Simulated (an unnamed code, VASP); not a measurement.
# PtSe2 in two plane-wave programs

One calculation is typed for both programs; each brings its own data sets. How far apart do they land? The cell is taken from a series of runs on this material, whose earlier steps may have relaxed, scaled, displaced or heated it; both programs get it as it stands.

Method: plane waves, with VASP 6.6.1 beside it; PBE, in the unnamed code.

**1. The starting structure**

The cell holds 3 atoms: 1 Pt and 2 Se. Its edges and angles: a = 3.748 Å, b = 3.692 Å, c = 29.927 Å, α = 90.0°, β = 90.0°, γ = 120.5°. Vacuum lies along c.

As a file:

```xyz
3
Lattice="3.7482 0.0000 0.0000 -1.8741 3.1811 0.0000 0.0000 0.0000 29.9272" Properties=species:S:1:pos:R:3
Pt    0.0000    0.0000   10.0000
Se    0.0000    2.1350   11.3291
Se    1.8741    1.0461    8.6709
```

**2. VASP: zone-centre phonons, PBE, pair 1**

Second derivatives magnify differences that forces hide, and they need a tight electronic threshold.

Lines of VASP's logs that name or quote its potential files are left out.

Input file INCAR:

```
SYSTEM = PtSe2
PREC = Accurate
ENCUT = 500
EDIFF = 1E-08
NELM = 120
ISMEAR = 0
SIGMA = 0.01
LREAL = .FALSE.
ALGO = Normal
GGA = PE
NBANDS = 17
LASPH = .TRUE.
LORBIT = 11
LWAVE = .FALSE.
LCHARG = .FALSE.
ISIF = 2
LDIPOL = .TRUE.
IDIPOL = 3
DIPOL = 0.5 0.5 0.334
LVHAR = .TRUE.
IBRION = 8
GGA_COMPAT = .FALSE.
EFERMI = MIDGAP
NELMDL = -8
KPAR = 2
```

Input file POSCAR:

```
PtSe2
1.0
    3.7481554773      0.0000000000      0.0000000000
   -1.8740777386      3.1810779034      0.0000000000
    0.0000000000      0.0000000000     29.9272000000
Pt Se
1 2
Direct
    0.0000000000      0.0000000000      0.3341441899
    0.3355797762      0.6711595525      0.3785547628
    0.6644202238      0.3288404475      0.2897336170
```

Input file KPOINTS:

```
Automatic mesh
0
Gamma
9 9 1
0 0 0
```

Potentials, in the order of the species: Pt and Se (PBE family, release 64).

Run with:

```sh
mpirun -np 2 vasp_std
```

Numbers of over 12 decimals in the logs are rounded to 6 here.

Log:

```text
[banner, memory and clock lines left out]
running    2 mpi-ranks, on    1 nodes
 distrk:  each k-point on    1 cores,    2 groups
 distr:  one band on    1 cores,    1 groups

 POSCAR found type information on POSCAR PtSe
 POSCAR found :  2 types and       3 ions
 LDA part: xc-table for (Slater+PW92), standard interpolation
 POSCAR, INCAR and KPOINTS ok, starting setup
 FFT: planning ... GRIDC
 FFT: planning ... GRID_SOFT
 FFT: planning ... GRID
 WAVECAR not read
 entering main loop
       N       E                     dE             d eps       ncg     rms          rms(c)
DAV:   1     0.172721905797E+03    0.17272E+03   -0.65847E+03   850   0.872E+02
DAV:   2     0.469822143854E+01   -0.16802E+03   -0.15945E+03  1381   0.155E+02
DAV:   3    -0.147956366177E+02   -0.19494E+02   -0.19211E+02  1079   0.686E+01
DAV:   4    -0.151303033081E+02   -0.33467E+00   -0.33348E+00  1119   0.104E+01
DAV:   5    -0.151362594221E+02   -0.59561E-02   -0.59545E-02  1179   0.128E+00
DAV:   6    -0.151364545604E+02   -0.19514E-03   -0.19503E-03  1157   0.213E-01
DAV:   7    -0.151364626166E+02   -0.80563E-05   -0.80560E-05  1303   0.369E-02
DAV:   8    -0.151364627350E+02   -0.11832E-06   -0.11829E-06  1177   0.356E-03    0.122E+01
DAV:   9    -0.144960428998E+02    0.64042E+00   -0.48166E+00   945   0.200E+01    0.681E+00
DAV:  10    -0.143426265808E+02    0.15342E+00   -0.14303E+00   942   0.116E+01    0.313E+00
DAV:  11    -0.142882002133E+02    0.54426E-01   -0.11477E-01  1066   0.340E+00    0.698E-01
DAV:  12    -0.142849085445E+02    0.32917E-02   -0.28358E-02  1214   0.137E+00    0.213E-01
DAV:  13    -0.142850281565E+02   -0.11961E-03   -0.13666E-03  1108   0.254E-01    0.204E-01
DAV:  14    -0.142852563993E+02   -0.22824E-03   -0.27316E-04  1084   0.146E-01    0.196E-01
[...]
DAV:  25    -0.142852574119E+02   -0.21864E-05   -0.53816E-07  1036   0.324E-03    0.183E-03
DAV:  26    -0.142852584431E+02   -0.10312E-05   -0.14806E-08   930   0.588E-04    0.137E-03
DAV:  27    -0.142852591825E+02   -0.73944E-06   -0.51280E-08  1089   0.960E-04    0.257E-04
DAV:  28    -0.142852594294E+02   -0.24694E-06   -0.17265E-09   950   0.195E-04    0.192E-04
DAV:  29    -0.142852596128E+02   -0.18340E-06   -0.11319E-09   888   0.149E-04    0.335E-05
DAV:  30    -0.142852597492E+02   -0.13637E-06   -0.12535E-09   828   0.142E-04    0.170E-04
DAV:  31    -0.142852597919E+02   -0.42646E-07    0.69864E-11   906   0.121E-04    0.238E-05
DAV:  32    -0.142852597972E+02   -0.53719E-08    0.70067E-10   848   0.432E-05
   1 F= -.14285260E+02 E0= -.14285260E+02  d E =0.000000E+00
 Linear response reoptimize wavefunctions to high precision
DAV:   1    -0.142852598059E+02   -0.87139E-08    0.70570E-10   734   0.335E-05
DAV:   2    -0.142852598061E+02   -0.12460E-09    0.77811E-10   934   0.807E-06
DAV:   3    -0.142852598060E+02    0.40927E-10    0.77257E-10   793   0.266E-06
 Linear response DOF=           6
 Linear response progress:
  Degree of freedom:   1/  6
       N       E                     dE             d eps       ncg     rms          rms(c)
RMM:   1    -0.253236283728E+00   -0.25324E+00   -0.25120E-01  1547   0.332E+00
RMM:   2    -0.246490640753E+00    0.67456E-02   -0.76941E-03  1314   0.520E-01    0.213E-01
RMM:   3    -0.246336367432E+00    0.15427E-03   -0.48022E-04  1284   0.131E-01    0.128E-01
RMM:   4    -0.246937628910E+00   -0.60126E-03   -0.77721E-04  1346   0.155E-01    0.233E-02
RMM:   5    -0.246912175050E+00    0.25454E-04   -0.48453E-05  1341   0.430E-02    0.991E-03
RMM:   6    -0.246921812930E+00   -0.96379E-05   -0.84364E-06  1407   0.162E-02    0.185E-03
RMM:   7    -0.246907761177E+00    0.14052E-04   -0.13715E-06  1449   0.657E-03    0.123E-03
RMM:   8    -0.246898493215E+00    0.92680E-05   -0.18777E-07  1410   0.230E-03    0.174E-04
RMM:   9    -0.246896566650E+00    0.19266E-05    0.84240E-09  1522   0.666E-04    0.206E-04
RMM:  10    -0.246897378080E+00   -0.81143E-06   -0.11409E-08  1481   0.439E-04    0.305E-05
RMM:  11    -0.246897704585E+00   -0.32650E-06   -0.31425E-08  1544   0.932E-05    0.132E-05
RMM:  12    -0.246897845270E+00   -0.14068E-06    0.20695E-08  1528   0.343E-05    0.293E-06
RMM:  13    -0.246897859641E+00   -0.14371E-07    0.51300E-08  1559   0.166E-05    0.296E-06
RMM:  14    -0.246897836860E+00    0.22780E-07    0.96802E-08  1500   0.170E-05    0.254E-07
RMM:  15    -0.246897834756E+00    0.21044E-08    0.16903E-08  1357   0.141E-05    0.343E-07
 first order change of Fermi-energy   0.10210E-02
 force on displaced ion       1 direction 1 : -15.155   0.000   0.000
 Linear response progress:
  Degree of freedom:   2/  6
       N       E                     dE             d eps       ncg     rms          rms(c)
RMM:   1    -0.252357133669E+00   -0.25236E+00   -0.24457E-01  1586   0.333E+00
RMM:   2    -0.246357283951E+00    0.59998E-02   -0.74795E-03  1310   0.516E-01    0.214E-01
RMM:   3    -0.246206082664E+00    0.15120E-03   -0.49808E-04  1294   0.133E-01    0.128E-01
RMM:   4    -0.246829039636E+00   -0.62296E-03   -0.80402E-04  1420   0.157E-01    0.245E-02
RMM:   5    -0.246810598535E+00    0.18441E-04   -0.47299E-05  1474   0.412E-02    0.127E-02
RMM:   6    -0.246807969994E+00    0.26285E-05   -0.17567E-05  1501   0.213E-02    0.485E-03
RMM:   7    -0.246812387958E+00   -0.44180E-05   -0.13563E-06  1510   0.640E-03    0.114E-03
[...]
RMM:  12    -0.275394487584E+00   -0.26182E-05   -0.20124E-07  1580   0.115E-03    0.188E-04
RMM:  13    -0.275393636235E+00    0.85135E-06   -0.69199E-07  1620   0.929E-04    0.122E-04
RMM:  14    -0.275392882445E+00    0.75379E-06    0.15561E-06  1605   0.414E-04    0.537E-05
RMM:  15    -0.275391049558E+00    0.18329E-05    0.15709E-06  1642   0.354E-04    0.486E-05
RMM:  16    -0.275389279421E+00    0.17701E-05    0.32844E-07  1601   0.167E-04    0.173E-05
RMM:  17    -0.275388409803E+00    0.86962E-06    0.31001E-07  1591   0.873E-05    0.953E-06
RMM:  18    -0.275387886693E+00    0.52311E-06    0.35405E-07  1582   0.615E-05    0.363E-06
RMM:  19    -0.275387886523E+00    0.17016E-09   -0.12414E-07  1557   0.286E-05    0.195E-06
RMM:  20    -0.275387884551E+00    0.19719E-08   -0.98486E-08  1495   0.233E-05    0.847E-07
 first order change of Fermi-energy   0.19678E+00
 force on displaced ion       1 direction 3 :  -0.000  -0.122 -15.464
 Linear response progress:
  Degree of freedom:   4/  6
       N       E                     dE             d eps       ncg     rms          rms(c)
RMM:   1    -0.758893963553E-01   -0.75889E-01    0.61219E-02  3343   0.151E+00
RMM:   2    -0.752141460425E-01    0.67525E-03   -0.23907E-03  2211   0.245E-01    0.106E-01
RMM:   3    -0.752223652474E-01   -0.82192E-05   -0.94985E-05  2273   0.513E-02    0.611E-02
RMM:   4    -0.752797912108E-01   -0.57426E-04   -0.18429E-05  2393   0.366E-02    0.570E-03
RMM:   5    -0.752697602880E-01    0.10031E-04    0.15979E-06  2485   0.592E-03    0.204E-03
RMM:   6    -0.752635243978E-01    0.62359E-05    0.37326E-07  2492   0.230E-03    0.420E-04
RMM:   7    -0.752647129481E-01   -0.11886E-05    0.11556E-07  2520   0.698E-04    0.166E-04
RMM:   8    -0.752650520680E-01   -0.33912E-06    0.11773E-07  2526   0.283E-04    0.657E-05
RMM:   9    -0.752649807113E-01    0.71357E-07    0.64217E-08  2537   0.944E-05    0.359E-05
RMM:  10    -0.752649432941E-01    0.37417E-07    0.94716E-08  2500   0.793E-05    0.975E-06
RMM:  11    -0.752649514742E-01   -0.81802E-08    0.45009E-08  2602   0.270E-05    0.496E-06
 first order change of Fermi-energy  -0.64071E-03
 force on displaced ion       2 direction 1 :  -7.995   0.001   0.000
 Linear response progress:
  Degree of freedom:   5/  6
       N       E                     dE             d eps       ncg     rms          rms(c)
RMM:   1    -0.755191295968E-01   -0.75519E-01    0.59569E-02  2044   0.150E+00
RMM:   2    -0.748305836688E-01    0.68855E-03   -0.23862E-03  1338   0.241E-01    0.105E-01
RMM:   3    -0.748320153844E-01   -0.14317E-05   -0.87784E-05  1391   0.506E-02    0.606E-02
RMM:   4    -0.748890776279E-01   -0.57062E-04   -0.37571E-05  1478   0.360E-02    0.644E-03
RMM:   5    -0.748829511573E-01    0.61265E-05   -0.30384E-06  1544   0.722E-03    0.374E-03
RMM:   6    -0.748754037597E-01    0.75474E-05   -0.24979E-07  1530   0.365E-03    0.109E-03
RMM:   7    -0.748728089984E-01    0.25948E-05    0.20084E-07  1537   0.126E-03    0.322E-04
RMM:   8    -0.748738324680E-01   -0.10235E-05    0.49444E-08  1544   0.636E-04    0.795E-05
RMM:   9    -0.748736283782E-01    0.20409E-06    0.95589E-08  1556   0.149E-04    0.410E-05
RMM:  10    -0.748735575119E-01    0.70866E-07    0.10409E-07  1543   0.749E-05    0.191E-05
RMM:  11    -0.748735546299E-01    0.28819E-08    0.11636E-07  1557   0.509E-05    0.533E-06
RMM:  12    -0.748735646988E-01   -0.10069E-07    0.11333E-07  1581   0.223E-05    0.311E-06
RMM:  13    -0.748735753479E-01   -0.10649E-07    0.14027E-07  1498   0.216E-05    0.110E-06
RMM:  14    -0.748735775310E-01   -0.21832E-08    0.12029E-07  1425   0.182E-05    0.851E-07
RMM:  15    -0.748735795931E-01   -0.20621E-08    0.11833E-07  1436   0.195E-05    0.443E-07
RMM:  16    -0.748735797723E-01   -0.17923E-09    0.12831E-07  1365   0.175E-05    0.318E-07
RMM:  17    -0.748735788471E-01    0.92527E-09    0.13982E-07  1354   0.174E-05    0.116E-07
RMM:  18    -0.748735788589E-01   -0.11807E-10    0.12937E-07  1226   0.168E-05    0.809E-08
 first order change of Fermi-energy   0.63080E+00
 force on displaced ion       2 direction 2 :  -0.000  -8.236  -0.069
 Linear response progress:
  Degree of freedom:   6/  6
       N       E                     dE             d eps       ncg     rms          rms(c)
RMM:   1    -0.122896213066E+00   -0.12290E+00    0.13644E-02  2304   0.157E+00
RMM:   2    -0.111493382254E+00    0.11403E-01   -0.48115E-03  1483   0.409E-01    0.248E-01
RMM:   3    -0.109918999220E+00    0.15744E-02   -0.15685E-02  1552   0.447E-01    0.240E-01
RMM:   4    -0.107239417167E+00    0.26796E-02   -0.20569E-03  1483   0.187E-01    0.876E-02
RMM:   5    -0.107209359309E+00    0.30058E-04   -0.36803E-04  1522   0.810E-02    0.170E-02
RMM:   6    -0.107352352987E+00   -0.14299E-03   -0.77880E-06  1524   0.174E-02    0.914E-03
RMM:   7    -0.107431585326E+00   -0.79232E-04   -0.25395E-06  1538   0.819E-03    0.394E-03
RMM:   8    -0.107480804259E+00   -0.49219E-04   -0.84219E-07  1509   0.450E-03    0.212E-03
RMM:   9    -0.107523689675E+00   -0.42885E-04   -0.10630E-06  1540   0.369E-03    0.104E-03
RMM:  10    -0.107572875283E+00   -0.49186E-04   -0.14485E-06  1522   0.338E-03    0.626E-04
RMM:  11    -0.107595339012E+00   -0.22464E-04   -0.84669E-07  1561   0.232E-03    0.283E-04
RMM:  12    -0.107596772860E+00   -0.14338E-05   -0.39096E-07  1602   0.799E-04    0.150E-04
RMM:  13    -0.107599486201E+00   -0.27133E-05   -0.85699E-07  1598   0.869E-04    0.729E-05
RMM:  14    -0.107598067934E+00    0.14183E-05   -0.10710E-06  1635   0.381E-04    0.465E-05
[...]
RMM:  18    -0.107594987942E+00    0.41021E-06    0.77529E-08  1596   0.558E-05    0.323E-06
RMM:  19    -0.107594936600E+00    0.51341E-07    0.13946E-07  1544   0.328E-05    0.159E-06
RMM:  20    -0.107594957859E+00   -0.21259E-07    0.97287E-08  1437   0.211E-05    0.135E-06
RMM:  21    -0.107595019068E+00   -0.61209E-07    0.85552E-08  1432   0.215E-05    0.757E-07
RMM:  22    -0.107595057235E+00   -0.38167E-07    0.97546E-08  1387   0.190E-05    0.586E-07
RMM:  23    -0.107595128741E+00   -0.71505E-07    0.99469E-08  1429   0.193E-05    0.258E-07
RMM:  24    -0.107595157916E+00   -0.29175E-07    0.10219E-07  1313   0.185E-05    0.138E-07
RMM:  25    -0.107595166407E+00   -0.84908E-08    0.10371E-07  1300   0.183E-05    0.637E-08
 first order change of Fermi-energy   0.29163E+00
 force on displaced ion       2 direction 3 :  -0.000  -0.078  -9.996
 Linear response finished
```

OUTCAR, selected parts (step 2):

```text
ion  position               nearest neighbor table
   1  0.000  0.000  0.334-   2 2.51   3 2.51   3 2.52   2 2.52   3 2.52   2 2.52
   2  0.336  0.671  0.379-   1 2.51   1 2.52   1 2.52
   3  0.664  0.329  0.290-   1 2.51   1 2.52   1 2.52

  LATTYP: Found a base centered orthorhombic cell.
 ALAT       =     3.7481554773
 B/A-ratio  =     1.6974097914
 C/A-ratio  =     7.9845140313

 Subroutine GETGRP returns: Found  4 space group operations
 (whereof  2 operations were pure point group operations)

The static configuration has the point symmetry C_1h.
 The point group associated with its full space group is C_2h.

 Found     25 irreducible k-points:

   k-points           NKPTS =     25   k-points in BZ     NKDIM =     25   number of bands    NBANDS=     17

   dimension x,y,z NGX =    28 NGY =   28 NGZ =  224
   dimension x,y,z NGXF=    56 NGYF=   56 NGZF=  448

   ENCUT  =  500.0 eV  36.75 Ry    6.06 a.u.   6.83  6.73 54.56*2*pi/ulx,y,z

   NELECT =      22.0000    total number of electrons

 k-points in reciprocal lattice and weights: Automatic mesh
   0.00000000  0.00000000  0.00000000       0.012
   0.11111111  0.00000000  0.00000000       0.049
   0.22222222  0.00000000  0.00000000       0.049
   0.33333333  0.00000000  0.00000000       0.049
   0.44444444  0.00000000  0.00000000       0.049
   0.00000000  0.11111111  0.00000000       0.025
   0.11111111  0.11111111  0.00000000       0.049
   0.22222222  0.11111111  0.00000000       0.049
   0.33333333  0.11111111  0.00000000       0.049
[...]
0.00000000  0.44444444  0.00000000       0.025
   0.11111111  0.44444444  0.00000000       0.025

 dipolmoment           0.000000      0.000000      0.000000 electrons x Angstroem

 average (electrostatic) potential at core
       1 -77.8972       2 -61.8552       3 -61.8552

  Total        0.2839379      1.0670129     -0.0157104      0.0000000      0.0002140      0.0000000
  in kB        1.2748997      4.7909568     -0.0705409      0.0000000      0.0009609      0.0000000
  external PRESSURE =       1.9984385 kB  Pullay stress =       0.0000000 kB

  energy-cutoff  :      500.00
  volume of cell :      356.83
      direct lattice vectors                 reciprocal lattice vectors
     3.748155477  0.000000000  0.000000000     0.266797897  0.157179426  0.000000000
    -1.874077739  3.181077903  0.000000000     0.000000000  0.314358853  0.000000000
     0.000000000  0.000000000 29.927200000     0.000000000  0.000000000  0.033414419

 POSITION                                       TOTAL-FORCE (eV/Angst)
 -----------------------------------------------------------------------------------
      0.00000      0.00000     10.00000         0.000000      0.000000      0.000000
     -0.00000      2.13501     11.32908         0.000000      0.000100     -0.000689
      1.87408      1.04607      8.67092        -0.000000     -0.000100      0.000689
 -----------------------------------------------------------------------------------
    total drift:                                0.000000      0.000002     -0.000014

 Eigenvectors and eigenvalues of the dynamical matrix
 ----------------------------------------------------

   1 f  =    6.750430 THz    42.414201 2PiTHz  225.170099 cm-1    27.917522 meV
             X         Y         Z           dx          dy          dz
      0.000000  0.000000 10.000000    -0.000000   -0.168928   -0.631704
     -0.000000  2.135011 11.329084     0.000000    0.132823    0.518233
      1.874078  1.046067  8.670916     0.000000    0.132823    0.518233

   2 f  =    6.621514 THz    41.604201 2PiTHz  220.869940 cm-1    27.384370 meV
             X         Y         Z           dx          dy          dz
      0.000000  0.000000 10.000000    -0.000000   -0.647176    0.165492
     -0.000000  2.135011 11.329084     0.000000    0.508598   -0.134969
      1.874078  1.046067  8.670916     0.000000    0.508598   -0.134969

   3 f  =    6.515790 THz    40.939918 2PiTHz  217.343369 cm-1    26.947131 meV
             X         Y         Z           dx          dy          dz
      0.000000  0.000000 10.000000    -0.668741    0.000000   -0.000000
     -0.000000  2.135011 11.329084     0.525731   -0.000000    0.000000
      1.874078  1.046067  8.670916     0.525731   -0.000000    0.000000

   4 f  =    5.985161 THz    37.605876 2PiTHz  199.643482 cm-1    24.752626 meV
             X         Y         Z           dx          dy          dz
      0.000000  0.000000 10.000000    -0.000000   -0.000000   -0.000000
     -0.000000  2.135011 11.329084     0.000000    0.015465    0.706938
      1.874078  1.046067  8.670916    -0.000000   -0.015465   -0.706938

   5 f  =    5.166227 THz    32.460359 2PiTHz  172.326767 cm-1    21.365786 meV
             X         Y         Z           dx          dy          dz
      0.000000  0.000000 10.000000    -0.000000    0.000000   -0.000000
     -0.000000  2.135011 11.329084     0.000000    0.706938   -0.015465
      1.874078  1.046067  8.670916    -0.000000   -0.706938    0.015465

   6 f  =    5.101380 THz    32.052919 2PiTHz  170.163735 cm-1    21.097605 meV
             X         Y         Z           dx          dy          dz
      0.000000  0.000000 10.000000    -0.000000    0.000000    0.000000
     -0.000000  2.135011 11.329084     0.707107   -0.000000    0.000000
      1.874078  1.046067  8.670916    -0.707107    0.000000   -0.000000

   7 f/i=    0.000064 THz     0.000401 2PiTHz    0.002129 cm-1     0.000264 meV
             X         Y         Z           dx          dy          dz
      0.000000  0.000000 10.000000    -0.000000   -0.743384    0.002142
     -0.000000  2.135011 11.329084    -0.000000   -0.472954    0.001363
      1.874078  1.046067  8.670916    -0.000000   -0.472954    0.001363

   8 f/i=    0.000992 THz     0.006236 2PiTHz    0.033105 cm-1     0.004105 meV
             X         Y         Z           dx          dy          dz
      0.000000  0.000000 10.000000     0.743496   -0.000000   -0.000000
     -0.000000  2.135011 11.329084     0.472871   -0.000000   -0.000000
      1.874078  1.046067  8.670916     0.472871   -0.000000   -0.000000

   9 f/i=    0.142397 THz     0.894707 2PiTHz    4.749852 cm-1     0.588906 meV
             X         Y         Z           dx          dy          dz
      0.000000  0.000000 10.000000     0.000000    0.002618    0.757336
     -0.000000  2.135011 11.329084     0.000000    0.000989    0.461754
      1.874078  1.046067  8.670916     0.000000    0.000989    0.461754

 ELASTIC MODULI CONTR FROM IONIC RELAXATION (kBar)
 Direction    XX          YY          ZZ          XY          YZ          ZX
 --------------------------------------------------------------------------------
 XX        -153.0248    -82.1967   -150.8677     -0.0000     68.2735      0.0000
 YY         -82.1967   -166.9292   -153.8090     -0.0000    -79.1794     -0.0000
 ZZ        -150.8677   -153.8090   -191.8727     -0.0000     -1.3553     -0.0000
 XY          -0.0000     -0.0000     -0.0000    -38.1801     -0.0000     68.9361
 YZ          68.2735    -79.1794     -1.3553     -0.0000   -139.7784     -0.0000
 ZX           0.0000     -0.0000     -0.0000     68.9361     -0.0000   -124.4677
 --------------------------------------------------------------------------------

 vacuum level on the upper side and lower side of the slab         1.891         1.891
```

The gap is read on the k-mesh alone, so it is an upper bound where the band edges lie off the mesh. Energies printed during the response cycles are not total energies of the cell.

**A check: the dipole correction in a response run**

The input of VASP's phonon run in step 2 combines linear response (IBRION = 8) with the dipole correction (LDIPOL). VASP doesn't warn of that, but in this version the combination can spoil the modes that move atoms along the normal.

The rerun leaves the dipole correction out. Changes to INCAR:

```diff
-LDIPOL = .TRUE.
-IDIPOL = 3
-DIPOL = 0.5 0.5 0.334
-LVHAR = .TRUE.
-KPAR = 2
+KPAR = 4
```

KPAR shares the k points among the ranks. Before and after:

| run | LDIPOL |
| --- | --- |
| first run | on |
| rerun | off |
| finite displacements | on |

The modes in cm⁻¹, with imaginary ones negative and each column sorted, so that a row need not be the same vibration throughout:

| no. | first run | rerun | finite displacements |
| --- | --- | --- | --- |
| 1 | -4.7 | 0.0 | 0.0 |
| 2 | 0.0 | 0.0 | 0.0 |
| 3 | 0.0 | 0.0 | 0.0 |
| 4 | 170.2 | 170.2 | 170.1 |
| 5 | 172.3 | 172.3 | 172.4 |
| 6 | 199.6 | 199.4 | 199.3 |
| 7 | 217.3 | 217.3 | 217.4 |
| 8 | 220.9 | 220.8 | 220.8 |
| 9 | 225.2 | 224.2 | 224.2 |

Finite displacements (IBRION = 6) are an independent check, and do work with the dipole correction. Row by row, the rerun and that check differ by at most 0.1 cm⁻¹. The first run was on 2 MPI ranks of Intel Xeon 6975P-C (Granite Rapids), shared host. The new runs used another build of VASP 6.6.1, on 4 MPI ranks of AMD EPYC (Zen 4) in a virtual machine, shared host.

Row by row, the first run and the rerun differ by at most 4.8 cm⁻¹. The other numbers above are still those of the first settings.

(Part 1 of 2 ends here.)

[Lines on the potential files, build, host, timing and source positions are cut from VASP's logs without a mark.]

[Logs are printed without paths, hosts, clocks, repeated set-up lines and the standing remarks that a program may print on its own settings, such as how far it seeks lower states.]

[Hosts, paths, dates, database ids (printed as entryN), source tags and the programs' standing remarks are cut or masked in the printed files.]

[VASP runs that did not converge can be left out without a line of their own.]
